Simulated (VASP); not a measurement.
# The low-index faces of Ir, part 4 of 5

Aim: compare the low-index faces of Ir at one level of theory.

VASP 6.6.1; PBE; plane waves and PAW (Ir).

So far. Step 4 (Surface relaxation, 7 atoms, face Ir(111)): The run ended after 16 ionic steps, 0.029 eV below its first step, once the forces on the free atoms met EDIFFG = -0.03. Step 5 (Vacuum level and density of states, 7 atoms, face …): The vacuum level lies 5.45 eV above the Fermi level at the upper face; both faces agree, as the slab has next to no dipole.

## 6. Surface relaxation, 7 atoms, face Ir(100)

Input file INCAR:

```
SYSTEM = Ir
PREC = Normal
ENCUT = 320
EDIFF = 1E-05
NELM = 120
ISMEAR = 1
SIGMA = 0.15
LREAL = .FALSE.
ALGO = Fast
GGA = PE
NBANDS = 39
LASPH = .TRUE.
LORBIT = 11
LWAVE = .FALSE.
LCHARG = .FALSE.
KPAR = 4
IBRION = 2
NSW = 40
ISIF = 2
EDIFFG = -0.03
POTIM = 0.4
MAXMIX = 40
```

Input file POSCAR:

```
Ir
1.0
    2.7381945330      0.0000000000      0.0000000000
    0.0000000000      2.7381945330      0.0000000000
    0.0000000000      0.0000000000     26.6171755350
Ir
7
Direct
    0.0000000000      0.0000000000      0.2817729500
    0.5000000000      0.5000000000      0.3545153000
    0.0000000000      0.0000000000      0.4272576500
    0.5000000000      0.5000000000      0.5000000000
    0.0000000000      0.0000000000      0.5727423500
    0.5000000000      0.5000000000      0.6454847000
    0.0000000000      0.0000000000      0.7182270500
```

Input file KPOINTS:

```
Automatic mesh
0
Gamma
11 11 1
0 0 0
```

The projector-augmented-wave data sets are Ir (PBE family, release 64).

The run is started by

```
> mpirun -np 4 vasp_std
```

Output:

```text
[... set-up lines as in an earlier step ...]
 entering main loop
       N       E                     dE             d eps       ncg     rms          rms(c)
DAV:   1     0.485346108527E+03    0.48535E+03   -0.20676E+04  1638   0.991E+02
DAV:   2    -0.221357597268E+02   -0.50748E+03   -0.47173E+03  1758   0.390E+02
DAV:   3    -0.610749896793E+02   -0.38939E+02   -0.35922E+02  2300   0.977E+01
DAV:   4    -0.630141707680E+02   -0.19392E+01   -0.18816E+01  2019   0.223E+01
DAV:   5    -0.631123285530E+02   -0.98158E-01   -0.92441E-01  2496   0.349E+00    0.339E+01
RMM:   6    -0.662972131105E+02   -0.31849E+01   -0.11622E+01  1714   0.218E+01    0.335E+01
RMM:   7    -0.752214180485E+02   -0.89242E+01   -0.26693E+01  2009   0.223E+01    0.327E+01
RMM:   8    -0.716112893476E+02    0.36101E+01   -0.19207E+01  1916   0.201E+01    0.230E+01
RMM:   9    -0.620304114075E+02    0.95809E+01   -0.20544E+01  1948   0.253E+01    0.159E+01
RMM:  10    -0.590630036694E+02    0.29674E+01   -0.30247E+00  1784   0.851E+00    0.612E+00
RMM:  11    -0.592252290974E+02   -0.16223E+00   -0.77971E-01  1845   0.377E+00    0.536E+00
RMM:  12    -0.591933857149E+02    0.31843E-01   -0.18796E-01  1910   0.192E+00    0.445E+00
RMM:  13    -0.591156474837E+02    0.77738E-01   -0.10148E-01  1951   0.112E+00    0.199E+00
RMM:  14    -0.591002718998E+02    0.15376E-01   -0.55414E-02  1907   0.869E-01    0.131E+00
RMM:  15    -0.591003496296E+02   -0.77730E-04   -0.14603E-02  1995   0.452E-01    0.718E-01
RMM:  16    -0.591001327718E+02    0.21686E-03   -0.24226E-03  1855   0.235E-01    0.326E-01
RMM:  17    -0.590995589241E+02    0.57385E-03   -0.18672E-03  1927   0.171E-01    0.205E-01
RMM:  18    -0.590994617387E+02    0.97185E-04   -0.37079E-04  1881   0.901E-02    0.438E-02
RMM:  19    -0.590994718044E+02   -0.10066E-04   -0.14304E-04  1678   0.374E-02    0.247E-02
RMM:  20    -0.590994780226E+02   -0.62182E-05   -0.20686E-05  1019   0.244E-02
   1 F= -.59099478E+02 E0= -.59095838E+02  d E =-.590995E+02
 curvature:   0.00 expect dE= 0.000E+00 dE for cont linesearch  0.000E+00
 trial: gam= 0.00000 g(F)=  0.135E+00 g(S)=  0.000E+00 ort = 0.000E+00 (trialstep = 0.100E+01)
 search vector abs. value=  0.135E+00
 bond charge predicted
       N       E                     dE             d eps       ncg     rms          rms(c)
DAV:   1    -0.591599617777E+02   -0.60490E-01   -0.22897E+01  1638   0.191E+01    0.801E-01
RMM:   2    -0.591831873112E+02   -0.23226E-01   -0.26425E-01  1665   0.380E+00    0.140E+00
RMM:   3    -0.592042639273E+02   -0.21077E-01   -0.10476E-01  1917   0.167E+00    0.147E+00
RMM:   4    -0.591944039827E+02    0.98599E-02   -0.18398E-02  1928   0.676E-01    0.717E-01
RMM:   5    -0.591908290661E+02    0.35749E-02   -0.12118E-02  1685   0.488E-01    0.640E-01
RMM:   6    -0.591931212847E+02   -0.22922E-02   -0.50260E-03  1879   0.316E-01    0.684E-01
RMM:   7    -0.591895448624E+02    0.35764E-02   -0.17683E-03  1727   0.208E-01    0.211E-01
RMM:   8    -0.591888477818E+02    0.69708E-03   -0.22889E-03  1772   0.190E-01    0.113E-01
RMM:   9    -0.591888641184E+02   -0.16337E-04   -0.44198E-04  1954   0.101E-01    0.849E-02
RMM:  10    -0.591887977981E+02    0.66320E-04   -0.15099E-04  1688   0.484E-02    0.569E-02
RMM:  11    -0.591887968107E+02    0.98737E-06   -0.67941E-05  1494   0.365E-02
   2 F= -.59188797E+02 E0= -.59185167E+02  d E =-.893188E-01
[...]
3 F= -.59196176E+02 E0= -.59192606E+02  d E =-.966976E-01
[...]
4 F= -.59196168E+02 E0= -.59192610E+02  d E =-.966903E-01
[...]
5 F= -.59198809E+02 E0= -.59195157E+02  d E =-.264022E-02
[...]
6 F= -.59199475E+02 E0= -.59195741E+02  d E =-.330621E-02
[...]
7 F= -.59200748E+02 E0= -.59196987E+02  d E =-.127367E-02
[...]
8 F= -.59202507E+02 E0= -.59198692E+02  d E =-.303199E-02
 curvature:  -3.13 expect dE=-0.291E-02 dE for cont linesearch -0.297E-05
 trial: gam= 0.81508 g(F)=  0.930E-03 g(S)=  0.000E+00 ort = 0.369E-04 (trialstep = 0.148E+01)
 search vector abs. value=  0.194E-02
 bond charge predicted
       N       E                     dE             d eps       ncg     rms          rms(c)
DAV:   1    -0.592025629825E+02   -0.58853E-04   -0.70631E-01  1638   0.327E+00    0.153E-01
RMM:   2    -0.592029902868E+02   -0.42730E-03   -0.58529E-03  1654   0.586E-01    0.609E-02
RMM:   3    -0.592031454729E+02   -0.15519E-03   -0.16596E-03  1852   0.225E-01    0.497E-02
RMM:   4    -0.592031971847E+02   -0.51712E-04   -0.43206E-04  2105   0.971E-02    0.309E-02
RMM:   5    -0.592032038486E+02   -0.66639E-05   -0.17409E-05  1021   0.173E-02
   9 F= -.59203204E+02 E0= -.59199406E+02  d E =-.697328E-03
 trial-energy change:   -0.000697  1 .order   -0.000703   -0.001417    0.000011
 step:   1.4649(harm=  1.4649)  dis= 0.00809  next Energy=   -59.203209 (dE=-0.703E-03)
 reached required accuracy - stopping structural energy minimisation
```

It took 41 s on 4 MPI ranks of Intel Xeon 6975P-C (Granite Rapids), shared host; peak memory 0.71 GiB; 2.7 min of CPU time.

OUTCAR, selected parts (step 6):

```text
   k-points           NKPTS =     21   k-points in BZ     NKDIM =     21   number of bands    NBANDS=     39

   ENCUT  =  320.0 eV  23.52 Ry    4.85 a.u.   3.99  3.99 38.82*2*pi/ulx,y,z

   NELECT =      63.0000    total number of electrons

 E-fermi :   2.2775

 k-point     1 :       0.0000    0.0000    0.0000
  band No.  band energies     occupation
    ...
     30       1.6371      2.00000
     31       1.7397      2.00000
     32       2.0588      2.05890
     33       2.0588      2.05890
     34       2.3037      0.70974
     35       2.8107     -0.00001
     36       3.0327     -0.00000
     37       3.0327     -0.00000
     38       3.1991     -0.00000
     39       3.2559     -0.00000

  Total       -3.5408487     -3.5408487     -0.5733856      0.0000000      0.0000000      0.0000000
  in kB      -28.4267618    -28.4267618     -4.6032738      0.0000000      0.0000000      0.0000000
  external PRESSURE =     -20.4855992 kB  Pullay stress =       0.0000000 kB

 POSITION                                       TOTAL-FORCE (eV/Angst)
 -----------------------------------------------------------------------------------
      0.00000      0.00000      7.58287         0.000000     -0.000000      0.008545
      1.36910      1.36910      9.41690        -0.000000      0.000000      0.016372
      0.00000      2.73819     11.37189        -0.000000     -0.000000     -0.023304
      1.36910      1.36910     13.30859        -0.000000     -0.000000      0.000000
      0.00000      0.00000     15.24528         0.000000      0.000000      0.023304
      1.36910      1.36910     17.20028         0.000000     -0.000000     -0.016372
      2.73819      0.00000     19.03430        -0.000000     -0.000000     -0.008545
 -----------------------------------------------------------------------------------
    total drift:                                0.000000      0.000000     -0.000000

  FREE ENERGIE OF THE ION-ELECTRON SYSTEM (eV)
  ---------------------------------------------------
  free  energy   TOTEN  =       -59.2032038486 eV

  energy  without entropy=      -59.1918110351  energy(sigma->0) =      -59.19940624

[... 1 part as in an earlier step ...]

[... 15 further parts left out ...]
```

CONTCAR:

```
Ir
   1.00000000000000
     2.7381945330000002    0.0000000000000000    0.0000000000000000
     0.0000000000000000    2.7381945330000002    0.0000000000000000
     0.0000000000000000    0.0000000000000000   26.6171755350000012
  Ir
     7
Direct
     0.0000000000000000    0.0000000000000000    0.2848864429660669
     0.5000000000000000    0.5000000000000000    0.3537903632844056
     0.0000000000000000    1.0000000000000000    0.4272389208945256
     0.5000000000000000    0.5000000000000000    0.5000000000000000
     0.0000000000000000    0.0000000000000000    0.5727610791054745
     0.5000000000000000    0.5000000000000000    0.6462096367155944
     1.0000000000000000    0.0000000000000000    0.7151135570339331
```

The run keeps the 16 symmetry operations of its start, so it cannot find a distortion of lower symmetry.

The steps of the relaxation:

```
step  energy less that of the first step (eV)  largest force (eV/Å)
   1                                   0.0000                0.9620
   2                                  -0.0893                0.3635
   3                                  -0.0967                0.1263
   4                                  -0.0967                0.1571
   5                                  -0.0993                0.1032
   6                                  -0.1000                0.0981
   7                                  -0.1013                0.0744
   8                                  -0.1030                0.0863
   9                                  -0.1037                0.0233
```

The atoms that moved most (Å):

```
atom     dx     dy      dz  length
 Ir1  0.000  0.000   0.083   0.083
 Ir7  0.000  0.000  -0.083   0.083
 Ir6  0.000  0.000   0.019   0.019
 Ir2  0.000  0.000  -0.019   0.019
```

The relaxed structure:

```xyz
7
Lattice="2.7382 0.0000 0.0000 0.0000 2.7382 0.0000 0.0000 0.0000 26.6172" Properties=species:S:1:pos:R:3
Ir    0.0000    0.0000    7.5829
Ir    1.3691    1.3691    9.4169
Ir    0.0000    0.0000   11.3719
Ir    1.3691    1.3691   13.3086
Ir    0.0000    0.0000   15.2453
Ir    1.3691    1.3691   17.2003
Ir    0.0000    0.0000   19.0343
```

This step gave:

```
electronic cycles       : 71
free energy (TOTEN)     : -59.2032 eV
energy at zero smearing : -59.1994 eV
Fermi energy            : 2.277 eV
```

The run ended after 9 ionic steps, 0.104 eV below its first step, once the forces on the free atoms met EDIFFG = -0.03.

## 7. Vacuum level and density of states, 7 atoms, face Ir(100)

Input file INCAR:

```
SYSTEM = Ir
PREC = Normal
ENCUT = 320
EDIFF = 1E-06
NELM = 120
ISMEAR = 1
SIGMA = 0.15
LREAL = .FALSE.
ALGO = Fast
GGA = PE
NBANDS = 39
LASPH = .TRUE.
LORBIT = 11
LWAVE = .FALSE.
LCHARG = .TRUE.
KPAR = 4
IDIPOL = 3
LDIPOL = .TRUE.
DIPOL = 0.5 0.5 0.5
LVHAR = .TRUE.
LVACPOTAV = .TRUE.
NEDOS = 1500
```

Input file POSCAR:

```
Ir
1.0
    2.7381945330      0.0000000000      0.0000000000
    0.0000000000      2.7381945330      0.0000000000
    0.0000000000      0.0000000000     26.6171755350
Ir
7
Direct
    0.0000000000      0.0000000000      0.2848864430
    0.5000000000      0.5000000000      0.3537903633
    0.0000000000      0.0000000000      0.4272389209
    0.5000000000      0.5000000000      0.5000000000
    0.0000000000      0.0000000000      0.5727610791
    0.5000000000      0.5000000000      0.6462096367
    0.0000000000      0.0000000000      0.7151135570
```

KPOINTS is that of step 6.

The run is started by

```
> mpirun -np 4 vasp_std
```

Output:

```text
[... set-up lines as in an earlier step ...]
 entering main loop
       N       E                     dE             d eps       ncg     rms          rms(c)
DAV:   1     0.488788082363E+03    0.48879E+03   -0.20716E+04  1638   0.992E+02
DAV:   2    -0.228872516653E+02   -0.51168E+03   -0.47581E+03  1780   0.391E+02
DAV:   3    -0.611317258083E+02   -0.38244E+02   -0.35467E+02  2252   0.976E+01
DAV:   4    -0.630929460896E+02   -0.19612E+01   -0.18937E+01  2116   0.222E+01
DAV:   5    -0.631911148832E+02   -0.98169E-01   -0.96033E-01  2433   0.322E+00    0.353E+01
RMM:   6    -0.645043464996E+02   -0.13132E+01   -0.99350E+00  1790   0.211E+01    0.294E+01
RMM:   7    -0.910978065292E+02   -0.26593E+02   -0.61972E+01  2654   0.313E+01    0.443E+01
RMM:   8    -0.774751213794E+02    0.13623E+02   -0.19914E+01  2135   0.177E+01    0.277E+01
RMM:   9    -0.722764976141E+02    0.51986E+01   -0.30255E+01  2373   0.280E+01    0.259E+01
RMM:  10    -0.593097245489E+02    0.12967E+02   -0.89182E+00  1984   0.124E+01    0.784E+00
RMM:  11    -0.592866757943E+02    0.23049E-01   -0.20651E+00  1911   0.713E+00    0.611E+00
RMM:  12    -0.593208715642E+02   -0.34196E-01   -0.61204E-01  2131   0.321E+00    0.496E+00
RMM:  13    -0.591894870228E+02    0.13138E+00   -0.23962E-01  2136   0.161E+00    0.234E+00
RMM:  14    -0.591808978901E+02    0.85891E-02   -0.71286E-02  2121   0.973E-01    0.110E+00
RMM:  15    -0.591830667534E+02   -0.21689E-02   -0.30028E-02  2321   0.529E-01    0.135E+00
RMM:  16    -0.591792868825E+02    0.37799E-02   -0.61763E-03  1881   0.418E-01    0.512E-01
RMM:  17    -0.591789315664E+02    0.35532E-03   -0.30912E-03  1982   0.192E-01    0.182E-01
RMM:  18    -0.591789684252E+02   -0.36859E-04   -0.40760E-04  2219   0.972E-02    0.164E-01
RMM:  19    -0.591788881440E+02    0.80281E-04    0.29510E-05  1917   0.885E-02    0.374E-02
RMM:  20    -0.591789059707E+02   -0.17827E-04   -0.10977E-04  2247   0.370E-02    0.415E-02
RMM:  21    -0.591788906895E+02    0.15281E-04    0.96672E-05  2091   0.163E-02    0.174E-02
RMM:  22    -0.591788900118E+02    0.67769E-06    0.31397E-05  1726   0.128E-02    0.996E-03
RMM:  23    -0.591788898555E+02    0.15628E-06    0.29930E-05  1142   0.120E-02    0.811E-03
RMM:  24    -0.591788856473E+02    0.42082E-05    0.48645E-05   981   0.703E-03    0.379E-03
RMM:  25    -0.591788852086E+02    0.43874E-06    0.34309E-05   972   0.403E-03    0.182E-03
RMM:  26    -0.591788852020E+02    0.66238E-08    0.37794E-05   988   0.488E-03    0.415E-03
RMM:  27    -0.591788847786E+02    0.42339E-06    0.23383E-05   920   0.404E-03    0.118E-03
RMM:  28    -0.591788831771E+02    0.16014E-05    0.32424E-05   588   0.244E-03    0.165E-03
RMM:  29    -0.591788815922E+02    0.15850E-05    0.21560E-05   585   0.249E-03    0.215E-03
RMM:  30    -0.591788795710E+02    0.20212E-05    0.28726E-05   460   0.219E-03    0.826E-04
[...]
RMM:  59    -0.591788330506E+02    0.14929E-05    0.14930E-05   112   0.163E-03    0.680E-04
RMM:  60    -0.591788319474E+02    0.11032E-05    0.11033E-05   109   0.163E-03    0.696E-04
RMM:  61    -0.591788304923E+02    0.14551E-05    0.14559E-05   107   0.162E-03    0.745E-04
RMM:  62    -0.591788294155E+02    0.10768E-05    0.10773E-05   104   0.162E-03    0.756E-04
RMM:  63    -0.591788279957E+02    0.14198E-05    0.14198E-05   104   0.162E-03    0.779E-04
RMM:  64    -0.591788269439E+02    0.10517E-05    0.10523E-05   106   0.161E-03    0.798E-04
RMM:  65    -0.591788255594E+02    0.13845E-05    0.13846E-05   106   0.161E-03    0.831E-04
RMM:  66    -0.591788245324E+02    0.10270E-05    0.10275E-05   114   0.160E-03    0.929E-04
RMM:  67    -0.591788231808E+02    0.13516E-05    0.13522E-05   102   0.159E-03    0.939E-04
RMM:  68    -0.591788221777E+02    0.10031E-05    0.10028E-05   102   0.159E-03    0.948E-04
RMM:  69    -0.591788208584E+02    0.13193E-05    0.13195E-05   100   0.159E-03    0.973E-04
RMM:  70    -0.591788198771E+02    0.98130E-06    0.98132E-06   100   0.159E-03
 [... a notice as in an earlier step ...]

   1 F= -.59178820E+02 E0= -.59175261E+02  d E =-.106780E-01
```

Elapsed: 29 s, on 4 MPI ranks; peak memory 0.71 GiB.

From OUTCAR (step 7):

```text
   NELECT =      63.0000    total number of electrons

 dipolmoment           0.000000      0.000000      0.000000 electrons x Angstroem

 E-fermi :   2.2814

 k-point     1 :       0.0000    0.0000    0.0000
  band No.  band energies     occupation
    ...
     28       1.2221      2.00000
     29       1.3847      2.00000
     30       1.6321      2.00000
     31       1.7356      2.00000
     32       2.2873      0.93320
     33       2.9578     -0.00000
     34       3.0473     -0.00000
     35       3.1516     -0.00000
     36       3.4767     -0.00000
     37       3.5781     -0.00000
    ...

  Total       -3.5820447     -3.5820447     -0.3738016      0.0000000      0.0000000     -0.0000000
  in kB      -28.7574927    -28.7574927     -3.0009667      0.0000000      0.0000000     -0.0000000
  external PRESSURE =     -20.1719840 kB  Pullay stress =       0.0000000 kB

 POSITION                                       TOTAL-FORCE (eV/Angst)
 -----------------------------------------------------------------------------------
      0.00000      0.00000      7.58287        -0.000000     -0.000000     -0.005403
      1.36910      1.36910      9.41690         0.000000     -0.000000     -0.012428
      0.00000      0.00000     11.37189        -0.000000     -0.000000      0.017339
      1.36910      1.36910     13.30859        -0.000000     -0.000000      0.000000
      0.00000      0.00000     15.24528         0.000000     -0.000000     -0.017339
      1.36910      1.36910     17.20028         0.000000      0.000000      0.012428
      0.00000      0.00000     19.03430        -0.000000     -0.000000      0.005403
 -----------------------------------------------------------------------------------
    total drift:                               -0.000000      0.000000      0.000000

  FREE ENERGIE OF THE ION-ELECTRON SYSTEM (eV)
  ---------------------------------------------------
  free  energy   TOTEN  =       -59.1788198771 eV

  energy  without entropy=      -59.1681418610  energy(sigma->0) =      -59.17526054

 vacuum level on the upper side and lower side of the slab         7.867         7.867

[... 7 parts as in an earlier step ...]

[... 10 further parts left out ...]
```

Numbers from this step:

```yaml
electronic_cycles: 70
free_energy_toten: -59.1788 eV
energy_at_zero_smearing: -59.1753 eV
fermi_energy: 2.281 eV
vacuum_levels: 7.867, 7.867 eV
work_functions_of_the_upper_and_lower_face: 5.586, 5.586 eV
```

The planar average of the electrostatic potential oscillates, so the rows of the table below give means over windows of 1.89 Å about each position, cut where the curve ends. Its maxima inside the range that stand out by 2 % of the span (Å: eV): 8.5: -5.39, 10.4: -3.98, 12.3: -4.19, 14.3: -4.19, 16.2: -3.98, 18.1: -5.39. Its minima: 7.7: -14.5, 9.4: -15.3, 11.4: -15.0, 13.3: -15.1, 15.2: -15.0, 17.2: -15.3, 19.0: -14.5.

Zero at the Fermi level. The planar average of the electrostatic potential by height; means over each step:

```csv
height (Å),planar average of the electrostatic potential (eV)
0.94,5.59
2.83,5.59
4.73,5.51
6.62,-2.17
8.51,-10.5
10.40,-9.65
12.29,-9.78
14.18,-9.79
16.07,-9.65
17.96,-10.6
19.85,-3.79
21.74,5.47
23.62,5.59
25.52,5.59
```

Density of states in the PAW spheres, an atom over height of the layer and energy from the Fermi level.

Values in states/eV, 22 rows by 7 columns, each cell a mean:
```
1.12 1.15 1.12 1.03 1.12 1.15 1.12
1.41 1.02 0.97 1.17 0.97 1.02 1.41
1.47 0.86 0.75 0.81 0.75 0.86 1.47
1.64 0.85 0.93 0.74 0.93 0.85 1.64
1.35 0.97 1.08 1.00 1.08 0.97 1.35
1.57 0.81 1.25 0.88 1.25 0.81 1.57
1.46 0.73 1.09 1.25 1.09 0.73 1.46
1.47 0.84 0.72 1.01 0.72 0.84 1.47
1.46 0.92 0.96 0.95 0.96 0.92 1.46
1.47 1.65 1.55 1.51 1.55 1.65 1.47
1.08 1.49 1.68 1.53 1.68 1.49 1.08
0.88 1.12 1.43 1.24 1.43 1.12 0.88
0.76 1.05 1.21 1.31 1.21 1.05 0.76
0.77 1.01 1.13 1.13 1.13 1.01 0.77
0.74 1.06 0.86 0.82 0.86 1.06 0.74
0.83 1.16 0.73 1.05 0.73 1.16 0.83
0.72 1.28 0.78 0.96 0.78 1.28 0.72
0.92 1.61 1.11 1.05 1.11 1.61 0.92
0.53 1.14 1.09 1.10 1.09 1.14 0.53
0.30 0.86 0.96 0.84 0.96 0.86 0.30
0.18 0.54 0.62 0.64 0.62 0.54 0.18
0.08 0.22 0.23 0.31 0.23 0.22 0.08
```
Columns: height of the layer (Å) from 7.6 to 19 (not evenly spaced); rows upwards: energy from the Fermi level (eV) from -7.9 to 0.5.

Valence density in the ca plane at fractional y = 0.000, with atoms of Ir within 0.2 Å of it. It is the smooth field of the valence electrons, not physical close to the nuclei.

Ten even steps from '0' (0.0 e/Å³) to '9' (2.5 e/Å³), each cell a mean:
```
64100013687521000247874100013688620000000000
42111112455311111134542111112455310000000000
21111111232111111112321111111222200000000000
11111111111111111111111111111111100000000000
11111111122111111111211111111122100000000000
32111112344211111123432111111344310000000000
53100013576421001136763110012577520000000000
74100014798521000258985200013699730000000000
```
Columns run along c (16.0 Å, from fractional 0.30 to 0.90 of the cell), rows up along a (2.7 Å). Atoms in or near the plane, at fractional coordinates: Ir at (0.43, 0.00), Ir at (0.57, 0.00), Ir at (0.72, 0.00).

This run ends 0.024 eV above the last step of the relaxation at the same geometry, so it did not reach the same electronic state, and its levels are doubtful.

The map of layer states is cut here 0.5 eV above the Fermi level, so it leaves out the states above that.

The vacuum level lies 5.59 eV above the Fermi level at the upper face; both faces agree, as the slab has next to no dipole.

The program found no field-free point at its default tolerance, but its printed level agrees with the flat part of the planar average.

On this mesh the fine structure of the density of states is sampling noise, and high empty states may be cut by the number of bands.

(Part 4 of 5 ends here.)

[Lines on the potential files, build, host, timing and source positions are cut from VASP's logs without a mark.]

[Logs are printed without paths, hosts, clocks, repeated set-up lines and the standing remarks that a program may print on its own settings, such as how far it seeks lower states.]

[Hosts, paths, dates, database ids (printed as entryN), source tags and the programs' standing remarks are cut or masked in the printed files.]

[Runs that stopped without an error message from VASP are left out.]

[In band tables of VASP the shares of atoms and orbitals are scaled to a sum of 1 inside the atoms' spheres.]
